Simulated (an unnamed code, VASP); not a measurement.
# HfPbSO2 in two plane-wave programs, part 3 of 3

Aim: how closely do two programs agree when they are given the same cell, functional and k mesh? The cell is generated by rule, not measured, and may not be a known phase. The cell is taken from a series of runs on this material, whose earlier steps may have relaxed, scaled, displaced or heated it; both programs get it as it stands.

VASP 6.6.1 and the unnamed code.

So far: Set-up; the unnamed code: zone-centre phonons, PBEsol; VASP: zone-centre phonons, PBEsol.

### Step 3. VASP: zone-centre phonons, PBEsol (continued)

Level of this step: PBEsol; plane waves and PAW (Hf_pv, Pb_d, S, O); invented cell (VASP).

Numbers of over 12 decimals in the logs are rounded to 6 here.

From OUTCAR (step 3):

```text
ion  position               nearest neighbor table
   1  0.500  0.500  0.500-   4 2.05   5 2.05   4 2.05   5 2.05   3 2.60   3 2.60   2 3.86   2 3.86
                             2 3.86   2 3.86   2 3.86   2 3.86   2 3.86   2 3.86
   2  0.000  0.000  0.000-   3 2.86   3 2.86   3 2.86   3 2.86   5 3.03   5 3.03   4 3.03   4 3.03
                             1 3.86   1 3.86   1 3.86   1 3.86   1 3.86   1 3.86   1 3.86   1 3.86
   3  0.500  0.500  0.000-   1 2.60   1 2.60   2 2.86   2 2.86   2 2.86   2 2.86
   4  0.500  0.000  0.565-   1 2.05   1 2.05   2 3.03   2 3.03
   5  0.000  0.500  0.435-   1 2.05   1 2.05   2 3.03   2 3.03

  LATTYP: Found a simple tetragonal cell.
 ALAT       =     4.0398036017
 C/A-ratio  =     1.2873480541

 Subroutine GETGRP returns: Found  8 space group operations
 (whereof  8 operations were pure point group operations)

The static configuration has the point symmetry D_2d.

 Found     40 irreducible k-points:

   k-points           NKPTS =     40   k-points in BZ     NKDIM =     40   number of bands    NBANDS=     27

   dimension x,y,z NGX =    32 NGY =   32 NGZ =   42
   dimension x,y,z NGXF=    64 NGYF=   64 NGZF=   84

   ENCUT  =  600.0 eV  44.10 Ry    6.64 a.u.   8.07  8.07 10.39*2*pi/ulx,y,z

   NELECT =      42.0000    total number of electrons

 k-points in reciprocal lattice and weights: Automatic mesh
   0.00000000  0.00000000  0.00000000       0.005
   0.16666667  0.00000000  0.00000000       0.019
   0.33333333  0.00000000  0.00000000       0.019
   0.50000000  0.00000000  0.00000000       0.009
   0.16666667  0.16666667  0.00000000       0.019
   0.33333333  0.16666667  0.00000000       0.037
   0.50000000  0.16666667  0.00000000       0.019
   0.33333333  0.33333333  0.00000000       0.019
   0.50000000  0.33333333  0.00000000       0.019
[...]
0.50000000  0.33333333  0.50000000       0.019
   0.50000000  0.50000000  0.50000000       0.005

 average (electrostatic) potential at core
       1 -36.5576       2 -91.9089       3 -86.0923       4 -69.2113       5 -69.2113

 Eigenvectors and eigenvalues of the dynamical matrix
 ----------------------------------------------------

   1 f  =   14.452791 THz    90.809564 2PiTHz  482.093217 cm-1    59.771914 meV
             X         Y         Z           dx          dy          dz
      2.019902  2.019902  2.600317     0.041787   -0.149998   -0.000000
      0.000000  0.000000  0.000000     0.002333   -0.008374   -0.000000
      2.019902  2.019902  0.000000     0.026319   -0.094475   -0.000000
      2.019902  0.000000  2.938287     0.069199    0.913666    0.000000
      0.000000  2.019902  2.262347    -0.254534   -0.248393    0.000000

   2 f  =   14.452791 THz    90.809564 2PiTHz  482.093217 cm-1    59.771914 meV
             X         Y         Z           dx          dy          dz
      2.019902  2.019902  2.600317    -0.149998   -0.041787    0.000000
      0.000000  0.000000  0.000000    -0.008374   -0.002333   -0.000000
      2.019902  2.019902  0.000000    -0.094475   -0.026319   -0.000000
      2.019902  0.000000  2.938287    -0.248393    0.254534    0.000000
      0.000000  2.019902  2.262347     0.913666   -0.069199    0.000000

   3 f  =   10.012130 THz    62.908068 2PiTHz  333.968710 cm-1    41.406824 meV
             X         Y         Z           dx          dy          dz
      2.019902  2.019902  2.600317     0.000000    0.000000    0.033584
      0.000000  0.000000  0.000000     0.000000   -0.000000    0.038031
      2.019902  2.019902  0.000000     0.000000    0.000000   -0.788551
      2.019902  0.000000  2.938287     0.000000   -0.000000    0.433366
      0.000000  2.019902  2.262347    -0.000000   -0.000000    0.433366

   4 f  =    7.485105 THz    47.030305 2PiTHz  249.676243 cm-1    30.955895 meV
             X         Y         Z           dx          dy          dz
      2.019902  2.019902  2.600317    -0.000000    0.000000   -0.000000
      0.000000  0.000000  0.000000     0.000000   -0.000000    0.000000
      2.019902  2.019902  0.000000     0.000000    0.000000    0.000000
      2.019902  0.000000  2.938287     0.000000   -0.000000    0.707107
      0.000000  2.019902  2.262347    -0.000000   -0.000000   -0.707107

   5 f  =    6.378095 THz    40.074752 2PiTHz  212.750346 cm-1    26.377669 meV
             X         Y         Z           dx          dy          dz
      2.019902  2.019902  2.600317    -0.000000    0.000000   -0.623487
      0.000000  0.000000  0.000000     0.000000   -0.000000    0.157453
      2.019902  2.019902  0.000000     0.000000    0.000000    0.458042
      2.019902  0.000000  2.938287     0.000000   -0.000000    0.433976
      0.000000  2.019902  2.262347    -0.000000   -0.000000    0.433976

   6 f  =    5.766843 THz    36.234144 2PiTHz  192.361183 cm-1    23.849736 meV
             X         Y         Z           dx          dy          dz
      2.019902  2.019902  2.600317    -0.060440    0.284829    0.000000
      0.000000  0.000000  0.000000     0.043562   -0.205289    0.000000
      2.019902  2.019902  0.000000    -0.100717    0.474637   -0.000000
      2.019902  0.000000  2.938287     0.163676   -0.115742   -0.000000
      0.000000  2.019902  2.262347     0.024560   -0.771340   -0.000000

   7 f  =    5.766843 THz    36.234144 2PiTHz  192.361183 cm-1    23.849736 meV
             X         Y         Z           dx          dy          dz
      2.019902  2.019902  2.600317    -0.284829   -0.060440    0.000000
      0.000000  0.000000  0.000000     0.205289    0.043562   -0.000000
      2.019902  2.019902  0.000000    -0.474637   -0.100717   -0.000000
      2.019902  0.000000  2.938287     0.771340    0.024560    0.000000
      0.000000  2.019902  2.262347     0.115742    0.163676    0.000000

   8 f  =    4.702852 THz    29.548890 2PiTHz  156.870256 cm-1    19.449424 meV
             X         Y         Z           dx          dy          dz
      2.019902  2.019902  2.600317    -0.074630    0.361858    0.000000
      0.000000  0.000000  0.000000    -0.025232    0.122343    0.000000
      2.019902  2.019902  0.000000     0.166868   -0.809089   -0.000000
      2.019902  0.000000  2.938287     0.077942   -0.125876   -0.000000
      0.000000  2.019902  2.262347     0.025961   -0.377917   -0.000000

   9 f  =    4.702852 THz    29.548890 2PiTHz  156.870256 cm-1    19.449424 meV
             X         Y         Z           dx          dy          dz
      2.019902  2.019902  2.600317    -0.361858   -0.074630    0.000000
      0.000000  0.000000  0.000000    -0.122343   -0.025232    0.000000
      2.019902  2.019902  0.000000     0.809089    0.166868   -0.000000
      2.019902  0.000000  2.938287     0.377917    0.025961   -0.000000
      0.000000  2.019902  2.262347     0.125876    0.077942   -0.000000

  10 f  =    1.000990 THz     6.289405 2PiTHz   33.389428 cm-1     4.139760 meV
             X         Y         Z           dx          dy          dz
      2.019902  2.019902  2.600317    -0.124603   -0.583737    0.000000
      0.000000  0.000000  0.000000     0.144793    0.678324    0.000000
      2.019902  2.019902  0.000000     0.006962    0.032614    0.000000
      2.019902  0.000000  2.938287    -0.074464   -0.181083    0.000000
      0.000000  2.019902  2.262347    -0.038653   -0.348846    0.000000

  11 f  =    1.000990 THz     6.289405 2PiTHz   33.389428 cm-1     4.139760 meV
             X         Y         Z           dx          dy          dz
      2.019902  2.019902  2.600317     0.583737   -0.124603    0.000000
      0.000000  0.000000  0.000000    -0.678324    0.144793    0.000000
      2.019902  2.019902  0.000000    -0.032614    0.006962    0.000000
      2.019902  0.000000  2.938287     0.348846   -0.038653    0.000000
      0.000000  2.019902  2.262347     0.181083   -0.074464    0.000000

  12 f  =    0.001677 THz     0.010539 2PiTHz    0.055949 cm-1     0.006937 meV
             X         Y         Z           dx          dy          dz
      2.019902  2.019902  2.600317    -0.000000    0.000000   -0.630472
      0.000000  0.000000  0.000000    -0.000000    0.000000   -0.678056
      2.019902  2.019902  0.000000    -0.000000    0.000000   -0.267176
      2.019902  0.000000  2.938287    -0.000000    0.000000   -0.188894
      0.000000  2.019902  2.262347    -0.000000    0.000000   -0.188894

  13 f/i=    0.003419 THz     0.021480 2PiTHz    0.114035 cm-1     0.014139 meV
             X         Y         Z           dx          dy          dz
      2.019902  2.019902  2.600317     0.371846    0.509822   -0.000000
      0.000000  0.000000  0.000000     0.399315    0.547483   -0.000000
      2.019902  2.019902  0.000000     0.157432    0.215849   -0.000000
      2.019902  0.000000  2.938287     0.111219    0.152492   -0.000000
      0.000000  2.019902  2.262347     0.111222    0.152488   -0.000000

  14 f/i=    0.003419 THz     0.021480 2PiTHz    0.114035 cm-1     0.014139 meV
             X         Y         Z           dx          dy          dz
      2.019902  2.019902  2.600317    -0.509822    0.371846    0.000000
      0.000000  0.000000  0.000000    -0.547483    0.399315    0.000000
      2.019902  2.019902  0.000000    -0.215849    0.157432    0.000000
      2.019902  0.000000  2.938287    -0.152488    0.111222    0.000000
      0.000000  2.019902  2.262347    -0.152492    0.111219    0.000000

  15 f/i=    2.221209 THz    13.956270 2PiTHz   74.091570 cm-1     9.186180 meV
             X         Y         Z           dx          dy          dz
      2.019902  2.019902  2.600317    -0.000000    0.000000   -0.461131
      0.000000  0.000000  0.000000    -0.000000   -0.000000    0.716939
      2.019902  2.019902  0.000000    -0.000000    0.000000   -0.311450
      2.019902  0.000000  2.938287    -0.000000    0.000000   -0.296947
      0.000000  2.019902  2.262347    -0.000000    0.000000   -0.296947

 MACROSCOPIC STATIC DIELECTRIC TENSOR IONIC CONTRIBUTION
 ------------------------------------------------------
         101.864335    -0.000000    -0.000000
          -0.000000   101.864335     0.000000
          -0.000000     0.000000     5.953176
 ------------------------------------------------------

 ELASTIC MODULI CONTR FROM IONIC RELAXATION (kBar)
 Direction    XX          YY          ZZ          XY          YZ          ZX
 --------------------------------------------------------------------------------
 XX        -634.8892   -219.8588    119.6267      0.0000     -0.0000     -0.0000
 YY        -219.8588   -634.8892    119.6267      0.0000     -0.0000     -0.0000
 ZZ         119.6267    119.6267    -33.4848      0.0000      0.0000      0.0000
 XY           0.0000      0.0000      0.0000      0.0000      0.0000      0.0000
 YZ          -0.0000     -0.0000      0.0000      0.0000   -744.8450     -0.0000
 ZX          -0.0000     -0.0000      0.0000      0.0000     -0.0000   -879.0768
 --------------------------------------------------------------------------------

 PIEZOELECTRIC TENSOR IONIC CONTR  for field in x, y, z        (C/m^2)
          XX          YY          ZZ          XY          YZ          ZX
  --------------------------------------------------------------------------------
  x     0.00000     0.00000    -0.00000     0.00000     0.00000     7.07564
  y    -0.00000    -0.00000     0.00000     0.00000    -6.53703    -0.00000
  z    -1.01375     1.01375    -0.00000     0.00000    -0.00000    -0.00000
```

The dielectric response converges more slowly with the mesh than energies do, so tensor and charges may still move on a finer one. With imaginary modes the cell is no minimum, so the ionic parts of its dielectric, piezoelectric and elastic tensors have no meaning. Harder data sets than Hf_pv exist (the GW ones), and pressures, volumes and forces can shift noticeably with them.

### Step 4. Side by side

Known differences besides the potentials themselves: fixed occupations in the unnamed code, narrow Gaussian smearing in VASP; VASP's response is taken on the typed mesh, the unnamed code refines its own for the field response alone; the data sets hold 58 valence electrons in the unnamed code (on its default PAW (the set named soft_2) files) and 42 in VASP; the cutoff is 420 eV in the unnamed code and 600 eV in VASP; the unnamed code makes its cores anew for this functional, VASP keeps those of its PBE data sets. Total energies have different zeros and are not compared.

The two programs side by side:

```
                                              quantity  unnamed  VASP  difference
                                                 ε∞ xx   11.09  12.02     -7.75 %
                                                 ε∞ yy   11.09  12.02     -7.75 %
                                                 ε∞ zz    6.86   6.88     -0.31 %
         Born charge of Hf1 (mean of the diagonal) (e)    5.75   5.77       -0.02
         Born charge of Pb2 (mean of the diagonal) (e)    4.39   4.35       +0.04
          Born charge of S3 (mean of the diagonal) (e)   -3.72  -3.75       +0.04
          Born charge of O4 (mean of the diagonal) (e)   -3.21  -3.19       -0.03
optical mode 1 (imaginary, printed as negative) (cm⁻¹)   -74.0  -74.1         0.0
                            optical mode 2 to 3 (cm⁻¹)    30.5   33.4        -2.8
                            optical mode 4 to 5 (cm⁻¹)   152.6  156.9     -2.75 %
                            optical mode 6 to 7 (cm⁻¹)   185.5  192.4     -3.56 %
                                 optical mode 8 (cm⁻¹)   211.0  212.8     -0.82 %
                                 optical mode 9 (cm⁻¹)   245.8  249.7     -1.57 %
                                optical mode 10 (cm⁻¹)   333.9  334.0     -0.02 %
                          optical mode 11 to 12 (cm⁻¹)   482.9  482.1     +0.18 %
```

Modes are paired by rising frequency, not by their patterns, so a pair may set unlike modes beside each other; they are those without the splitting of longitudinal modes.

### Step 5. Outcome

```yaml
difference_in_eps_infinity_xx_zone_centre_phonons_pbesol: -7.7 %
```

What this shows: The difference in ε∞ xx is -7.7 % (zone-centre phonons, PBEsol), beyond the 5 % picked in this series as the mark of a large difference. The data sets hold unlike numbers of valence electrons (58 in the unnamed code and 42 in VASP), so part of the differences comes from the potentials. What causes the difference of the zone-centre phonons, PBEsol pair stays open here. How closely two codes agree says nothing of how well the functional describes the real material.

Wall times of the underlying runs (PBEsol, HfPbSO2, 5 atoms, k-mesh 6×6×6), on shared hosts:

| program | run | cutoff | hardware | wall time |
| --- | --- | --- | --- | --- |
| VASP | DFPT phonons and dielectric response | 600 eV | 2 MPI ranks of Intel Xeon 6975P-C (Granite Rapids) | not given |
| unnamed code | DFPT phonons | 420 eV | 8 threads of AMD EPYC 9R45 (Zen 5) | 33 s |

### Correction: too coarse a k mesh for the dielectric tensor

The dielectric tensor of VASP's phonon run of HfPbSO2 at PBEsol comes from a 6×6×6 mesh. It converges far more slowly with the k mesh than the energy does, because the transitions with the least energy weigh most and often lie in a small part of the zone. VASP doesn't warn of that, so only denser meshes can show it.

The rerun has a denser mesh (without the modes, to save time). Changes to INCAR:

```diff
-IBRION = 8
-KPAR = 2
```

KPOINTS:

```
Automatic mesh
0
Gamma
18 18 18
0 0 0
```

VASP rounds the bands to 28 for these ranks. Before and after:

| run | k mesh | ε∞ xx | ε∞ zz |
| --- | --- | --- | --- |
| first run | 6×6×6 | 12.019 | 6.882 |
| the same again | 6×6×6 | 12.019 | 6.882 |
| test | 9×9×9 | 10.946 | 6.841 |
| test | 12×12×12 | 11.064 | 6.835 |
| rerun | 18×18×18 | 11.032 | 6.835 |

The last step of the series changes these results by at most 0.033 in ε∞, which is about how well the rerun is converged in this setting. The first run was on 2 MPI ranks of Intel Xeon 6975P-C (Granite Rapids), shared host. The new runs used another build of VASP 6.6.1, and the rerun was on 4 MPI ranks of AMD EPYC (Zen 3) in a virtual machine, shared host.

ε∞ xx goes from 12.019 to 11.032 (-8.2 %). The new values replace the first ones. The other numbers above are still those of the first settings.

Beside the unnamed code, whose run is unchanged and keeps its own mesh (differences are the unnamed code less VASP):

| quantity | unnamed code | VASP, first | VASP, rerun | difference, first | difference, rerun |
| --- | --- | --- | --- | --- | --- |
| ε∞ xx | 11.088 | 12.019 | 11.032 | -0.931 | +0.056 |
| ε∞ zz | 6.860 | 6.882 | 6.835 | -0.021 | +0.025 |
| mean Born charge of the first Hf (e) | 5.752 | 5.775 | 5.728 | -0.023 | +0.023 |
| mean Born charge of the first Pb (e) | 4.391 | 4.350 | 4.389 | +0.041 | +0.002 |
| mean Born charge of the first S (e) | -3.716 | -3.754 | -3.712 | +0.038 | -0.003 |
| mean Born charge of the first O (e) | -3.213 | -3.185 | -3.202 | -0.028 | -0.011 |

The rerun lies closer to the unnamed code in some rows, and farther from it in others.

[Lines on the potential files, build, host, timing and source positions are cut from VASP's logs without a mark.]

[Logs are printed without paths, hosts, clocks, repeated set-up lines and the standing remarks that a program may print on its own settings, such as how far it seeks lower states.]

[Hosts, paths, dates, database ids (printed as entryN), source tags and the programs' standing remarks are cut or masked in the printed files.]
